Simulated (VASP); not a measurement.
# ZnCuSnS4 (a cell with a defect) in VASP: relaxation of the atoms with PBE

Aim: the relaxation of the atoms of ZnCuSnS4 (a cell with a defect) with PBE.

Everything below comes from runs of VASP 6.6.1. Logs are shortened: lines on timing, memory, paths and dates and some standing lists are left out, and cuts for length are marked.

## Step 1: The crystal as given

The cell holds a defect, 7 atoms: a = 5.474 Å, b = 5.474 Å, c = 6.697 Å, α = 114.12°, β = 114.12°, γ = 90.00°.

## Step 2: Relaxation of the atoms, PBE

Contents of INCAR:

```
SYSTEM = ZnCuSnS4
PREC = Normal ; ENCUT = 450
EDIFF = 1E-6 ; ISMEAR = 1
SIGMA = 0.1 ; LREAL = Auto
LASPH = .True. ; NELM = 80
ALGO = Normal ; ISIF = 2
LWAVE = .False. ; LCHARG = .False.
GGA = PE ; IBRION = 2
NSW = 70 ; EDIFFG = -0.025
ICORELEVEL = 1 ; ISYM = 0
KPAR = 2
```

Contents of KPOINTS:

```
Automatic mesh
0
Gamma
  6 6 6
  0 0 0
```

Contents of POSCAR:

```
ZnCuSnS4
1.0
    0.0000000000     -5.4739640000      0.0000000000
   -5.4739640000      0.0000000000      0.0000000000
    2.7369820000      2.7369820000     -5.4646820000
Zn Cu Sn S
1 1 1 4
Direct
    0.7500000000      0.2500000000      0.5000000000
    0.2500000000      0.7500000000      0.5000000000
    0.5000000000      0.5000000000      0.0000000000
    0.6287320000      0.1051070000      0.7414250000
    0.8948930000      0.8873070000      0.2585750000
    0.1126930000      0.6363180000      0.7414250000
    0.3636820000      0.3712680000      0.2585750000
```

Potentials or basis: VASP PAW PBE potentials, release 64 (Zn, Cu, Sn_d, S).

On the command line:

```
$ cat potpaw_PBE.64/Zn/POTCAR potpaw_PBE.64/Cu/POTCAR potpaw_PBE.64/Sn_d/POTCAR potpaw_PBE.64/S/POTCAR > POTCAR
$ mpirun -np 2 vasp_std > vasp.out
```

OUTCAR:

```text
SYSTEM = ZnCuSnS4
   PREC = Normal
   ENCUT = 450
   EDIFF = 1E-6
   ISMEAR = 1
   LREAL = Auto
   LASPH = .True.
   NELM = 80
   ISIF = 2
   GGA = PE
   IBRION = 2
   NSW = 70
   EDIFFG = -0.025
   ISYM = 0

 ion  position               nearest neighbor table
   1  0.750  0.250  0.500-   4 2.37   5 2.37   6 2.37   7 2.37
   2  0.250  0.750  0.500-   5 2.32   6 2.32   4 2.32   7 2.32
   3  0.500  0.500  0.000-   4 2.47   5 2.47   6 2.47   7 2.47
   4  0.629  0.105  0.741-   2 2.32   1 2.37   3 2.47
   5  0.895  0.887  0.259-   2 2.32   1 2.37   3 2.47
   6  0.113  0.636  0.741-   2 2.32   1 2.37   3 2.47
   7  0.364  0.371  0.259-   2 2.32   1 2.37   3 2.47

IMPORTANT INFORMATION: All symmetrisations will be switched off!
NOSYMM: (Re-)initialisation of all symmetry stuff for point group C_1.

----------------------------------------------------------------------------------------

                                     Primitive cell

  volume of cell :     163.7453

  direct lattice vectors                    reciprocal lattice vectors
     0.000000000 -5.473964000  0.000000000     0.000000000 -0.182682970 -0.091496632
    -5.473964000  0.000000000  0.000000000    -0.182682970  0.000000000 -0.091496632
     2.736982000  2.736982000 -5.464682000     0.000000000  0.000000000 -0.182993265

  length of vectors
     5.473964000  5.473964000  6.696632758     0.204315201  0.204315201  0.182993265

  position of ions in fractional coordinates (direct lattice)
     0.750000000  0.250000000  0.500000000
     0.250000000  0.750000000  0.500000000
     0.500000000  0.500000000  0.000000000
     0.628732000  0.105107000  0.741425000
     0.894893000  0.887307000  0.258575000
     0.112693000  0.636318000  0.741425000
     0.363682000  0.371268000  0.258575000

  ion indices of the primitive-cell ions
   primitive index   ion index
                 1           1
                 2           2
                 3           3
                 4           4
                 5           5
                 6           6
                 7           7

----------------------------------------------------------------------------------------

 KPOINTS: Automatic mesh

Automatic generation of k-mesh.
 Grid dimensions read from file:
 generate k-points for:    6    6    6

 Generating k-lattice:

  Cartesian coordinates                     Fractional coordinates (reciprocal lattice)
     0.000000000 -0.030447162 -0.015249439     0.166666667  0.000000000  0.000000000
    -0.030447162  0.000000000 -0.015249439     0.000000000  0.166666667  0.000000000
     0.000000000  0.000000000 -0.030498877     0.000000000  0.000000000  0.166666667

  Length of vectors
     0.034052533  0.034052533  0.030498877

  Shift w.r.t. Gamma in fractional coordinates (k-lattice)
     0.000000000  0.000000000  0.000000000

 Subroutine IBZKPT returns following result:
 ===========================================

 Found    112 irreducible k-points:

 Following reciprocal coordinates:
            Coordinates               Weight
  0.000000  0.000000  0.000000      1.000000
  0.166667  0.000000  0.000000      2.000000
  0.000000 -0.166667  0.166667      2.000000
 -0.166667  0.000000  0.166667      2.000000
  0.000000  0.166667  0.000000      2.000000
  0.333333  0.000000  0.000000      2.000000
[... 16 lines left out ...]
 -0.333333  0.166667 -0.166667      2.000000
 -0.166667 -0.333333  0.000000      2.000000
 [... further k-points ...]
   k-points           NKPTS =    112   k-points in BZ     NKDIM =    112   number of bands    NBANDS=     36
   number of dos      NEDOS =    301   number of ions     NIONS =      7
   total plane-waves  NPLWV =  28224
   dimension x,y,z NGX =    28 NGY =   28 NGZ =   36
   dimension x,y,z NGXF=    56 NGYF=   56 NGZF=   72
   ions per type =               1   1   1   4
   NGX,Y,Z   is equivalent  to a cutoff of   8.50,  8.50,  8.94 a.u.
   NGXF,Y,Z  is equivalent  to a cutoff of  17.01, 17.01, 17.87 a.u.
 SYSTEM =  ZnCuSnS4
   PREC   = normal    normal or accurate (medium, high low for compatibility)
   ISTART =      0    job   : 0-new  1-cont  2-samecut
   ICHARG =      2    charge: 1-file 2-atom 10-const
   ISPIN  =      1    spin polarized calculation?
   LNONCOLLINEAR =      F non collinear calculations
   LSORBIT =      F    spin-orbit coupling
   LASPH  =      T    aspherical Exc in radial PAW
   ENCUT  =  450.0 eV  33.07 Ry    5.75 a.u.   9.47  9.47 11.58*2*pi/ulx,y,z
   NELM   =     80;   NELMIN=  2; NELMDL= -5     # of ELM steps
   EDIFF  = 0.1E-05   stopping-criterion for ELM
   LREAL  =      T    real-space projection
   EDIFFG = -.3E-01   stopping-criterion for IOM
   NSW    =     70    number of steps for IOM
   IBRION =      2    ionic relax: 0-MD 1-quasi-New 2-CG
   NFREE  =      1    steps in history (QN), initial steepest desc. (CG)
   ISIF   =      2    stress and relaxation
   ISYM   =      0    0-nonsym 1-usesym 2-fastsym
   POTIM  = 0.5000    time-step for ionic-motion
   TEBEG  =    0.0;   TEEND  =   0.0 temperature during run
   PSTRESS=    0.0 pullay stress
   NELECT =      61.0000    total number of electrons
   NUPDOWN=      -1.0000    fix difference up-down
   EMIN   =  10.00;   EMAX   =-10.00  energy-range for DOS
   EFERMI =   0.00;   METHOD = LEGACY
   ISMEAR =     1;   SIGMA  =   0.10  broadening in eV -4-tet -1-fermi 0-gaus
   EFERMI_NEDOS =   21; number of points for ismear=-14 and -15
   IALGO  =     38    algorithm
   IMIX   =      4    mixing-type and parameters
     AMIX     =   0.40;   BMIX     =  1.00
     AMIX_MAG =   1.60;   BMIX_MAG =  1.00
  volume/ion in A,a.u.               =      23.39       157.86
  Fermi-wavevector in a.u.,A,eV,Ry     =   1.177955  2.226011 18.879129  1.387577
  Thomas-Fermi vector in A             =   2.314292
   LORBIT       =      0    0 simple, 1 ext, 2 COOP (PROOUT), +10 PAW based schemes
   GGA     = PE    functional components
   LHFCALC =     F    Hartree Fock is set to
   AEXX    =    0.0000 exact exchange contribution
   IVDW    =     0    specifies the selected vdW correction
   LEPSILON=     F    determine dielectric tensor
   LRPA    =     F    only Hartree local field effects (RPA)
 conjugate gradient relaxation of ions
 non-spin polarized calculation
 Methfessel and Paxton  Order N= 1 SIGMA  =   0.10
  energy-cutoff  :      450.00
  volume of cell :      163.75
 maximum number of plane-waves:      3578
   NGX = 19   NGY = 19   NGZ = 23

--------------------------------------- Ionic step        1  -------------------------------------------

 number of electron      60.9999929 magnetization

 Free energy of the ion-electron system (eV)
  ---------------------------------------------------
  ext. energy  EPLUGINS =         0.00000000
  ---------------------------------------------------
  free energy    TOTEN  =       -27.64707475 eV

  energy without entropy =      -27.64560958  energy(sigma->0) =      -27.64658636

------------------------ aborting loop because EDIFF is reached ----------------------------------------

  FORCE on cell =-STRESS in cart. coord.  units (eV):
  Direction    XX          YY          ZZ          XY          YZ          ZX
  --------------------------------------------------------------------------------------
  -------------------------------------------------------------------------------------
  Total       -1.9045989     -1.8939154     -2.1208288      0.0036572      0.0056462      0.0028408
  in kB      -18.6356840    -18.5311503    -20.7514012      0.0357837      0.0552460      0.0277958
  external PRESSURE =     -19.3060785 kB  Pullay stress =       0.0000000 kB
[... 190 lines left out ...]
  energy  without entropy=      -27.6515849741  energy(sigma->0) =      -27.65259324

--------------------------------------- Ionic step        6  -------------------------------------------

 number of electron      60.9999924 magnetization

 Free energy of the ion-electron system (eV)
  ---------------------------------------------------
  ext. energy  EPLUGINS =         0.00000000
  ---------------------------------------------------
  free energy    TOTEN  =       -27.65343786 eV

  energy without entropy =      -27.65176741  energy(sigma->0) =      -27.65288104

 the core state eigenenergies are
   1-  1s  -9517.6706  2s  -1151.1788  2p   -996.8324  3s   -122.2998  3p    -76.4669

   2-  1s  -8845.0615  2s  -1057.3419  2p   -911.8040  3s   -109.0513  3p    -66.4203

   3-  1s -28999.8002  2s  -4371.2675  2p  -3922.8873  3s   -837.5433  3p   -691.0905
       3d   -465.7971  4s   -126.5311  4p    -82.3176
   4-  1s  -2396.2076  2s   -202.2184  2p   -146.9969
   5-  1s  -2396.2081  2s   -202.2190  2p   -146.9974
   6-  1s  -2396.2076  2s   -202.2193  2p   -146.9976
   7-  1s  -2396.2096  2s   -202.2204  2p   -146.9989

 E-fermi :   2.7407     XC(G=0):  -9.0769

 val. band max:        2.7325113021   @ k =   0.1667   0.3333  -0.3333
 cond. band min:       2.7557208714   @ k =  -0.1667  -0.3333   0.0000
 fundamental gap:      0.0232095693
 Fermi energy:         2.7407046855

 k-point     1 :       0.0000    0.0000    0.0000
  band No.  band energies     occupation
      1     -18.5981      2.00000
      2     -18.5817      2.00000
      3     -18.5814      2.00000
      4     -18.5261      2.00000
      5     -18.4940      2.00000
      6     -10.4036      2.00000
[... 925 lines left out ...]
     35       7.3776      0.00000
     36       7.8185      0.00000

 [... further k-points ...]

------------------------ aborting loop because EDIFF is reached ----------------------------------------

  FORCE on cell =-STRESS in cart. coord.  units (eV):
  Direction    XX          YY          ZZ          XY          YZ          ZX
  --------------------------------------------------------------------------------------
  -------------------------------------------------------------------------------------
  Total       -1.4517712     -1.4506185     -1.7932567     -0.0072278     -0.0022787     -0.0174454
  in kB      -14.2049595    -14.1936805    -17.5462484     -0.0707207     -0.0222959     -0.1706958
  external PRESSURE =     -15.3149628 kB  Pullay stress =       0.0000000 kB
[... 22 lines left out ...]
  FREE ENERGIE OF THE ION-ELECTRON SYSTEM (eV)
  ---------------------------------------------------
  free  energy   TOTEN  =       -27.6534378568 eV

  energy  without entropy=      -27.6517674055  energy(sigma->0) =      -27.65288104

 reached required accuracy - stopping structural energy minimisation
```

It took 13 min on 2 MPI ranks of AMD EPYC 7R13 (Zen 3), shared host; peak memory 0.38 GiB.

What came out:

```yaml
Free_energy: -27.6534 eV
Energy_gained_by_relaxing: 0.9 meV/atom
Ionic_steps: 6
Pressure_after_relaxing: -1.5 GPa
Largest_force_after_relaxing: 0.021 eV/Å
Band_gap_on_the_k_mesh: none (metal or under the smearing width)
```

Forces in eV/Å, atoms in the order of the input:
```
Zn  -0.002  0.002  0.004
Cu  -0.002  0.000  0.003
Sn   0.011 -0.010 -0.002
S   -0.013  0.006 -0.002
S    0.005  0.012 -0.008
S    0.003  0.008  0.015
S   -0.002 -0.019 -0.009
```

Step by step:
```csv
step,energy change (eV),largest force (eV/Å),pressure (GPa)
1,0.0000,0.1627,-1.93
2,-0.0039,0.0969,-1.81
3,-0.0056,0.0448,-1.66
4,-0.0056,0.0456,-1.65
5,-0.0060,0.0330,-1.61
6,-0.0064,0.0206,-1.53
```

Final structure:
```
Zn Cu Sn S
1.0
     0.00000   -5.47396    0.00000
    -5.47396    0.00000    0.00000
     2.73698    2.73698   -5.46468
Zn Cu Sn S
1 1 1 4
Direct
  0.74996 0.25005 0.49998
  0.25013 0.75005 0.50003
  0.49988 0.50009 0.00008
  0.62516 0.10609 0.74132
  0.89396 0.88374 0.25869
  0.11657 0.63523 0.74144
  0.36434 0.37474 0.25846
```

Core levels (eV, on the scale of the bands):
```csv
atom,levels
1 Zn,"1s -9517.7, 2s -1151.2, 2p -996.8, 3s -122.3, 3p -76.5"
2 Cu,"1s -8845.1, 2s -1057.3, 2p -911.8, 3s -109.1, 3p -66.4"
3 Sn,"1s -28999.8, 2s -4371.3, 2p -3922.9, 3s -837.5, 3p -691.1, 3d -465.8, 4s -126.5, 4p -82.3"
4 S,"1s -2396.2, 2s -202.2, 2p -147.0"
5 S,"1s -2396.2, 2s -202.2, 2p -147.0"
6 S,"1s -2396.2, 2s -202.2, 2p -147.0"
```

Caveat: the run has no spin polarisation. With open d or f shells a metallic result of PBE can be an artefact of self-interaction; +U or a hybrid may open a gap.

The «fundamental gap» in VASP's log is the distance between the sampled levels on either side of the Fermi energy, which even a metal has on a finite mesh.

Follow-up:

There is a warning in the output of the VASP run above:

```
You have a (more or less) 'small supercell' and for smaller cells
it is recommended to use the reciprocal-space projection scheme!
The real-space optimization is not efficient for small cells and it
is also less accurate ...
Therefore, set LREAL=.FALSE. in the INCAR file.
```

LREAL = Auto evaluates the projectors on a real-space grid. That approximation is meant to save time in large cells, and LREAL = .FALSE. avoids its error.

So the calculation was run again with this line in the INCAR, all else as before:

```
LREAL = .FALSE.
```

The warning no longer appears.

|  | first run | second run |
| --- | --- | --- |
| energy per atom, σ → 0 (eV) | -3.9504 | -3.9500 |
| pressure (GPa) | -1.53 | -1.49 |

Here the values hardly move, which could only be known by checking.

Both runs used VASP 6.6.1, the later one in a build with local bug fixes. The second took 12 min on one core of an Intel Xeon 6975P-C, on a shared host.
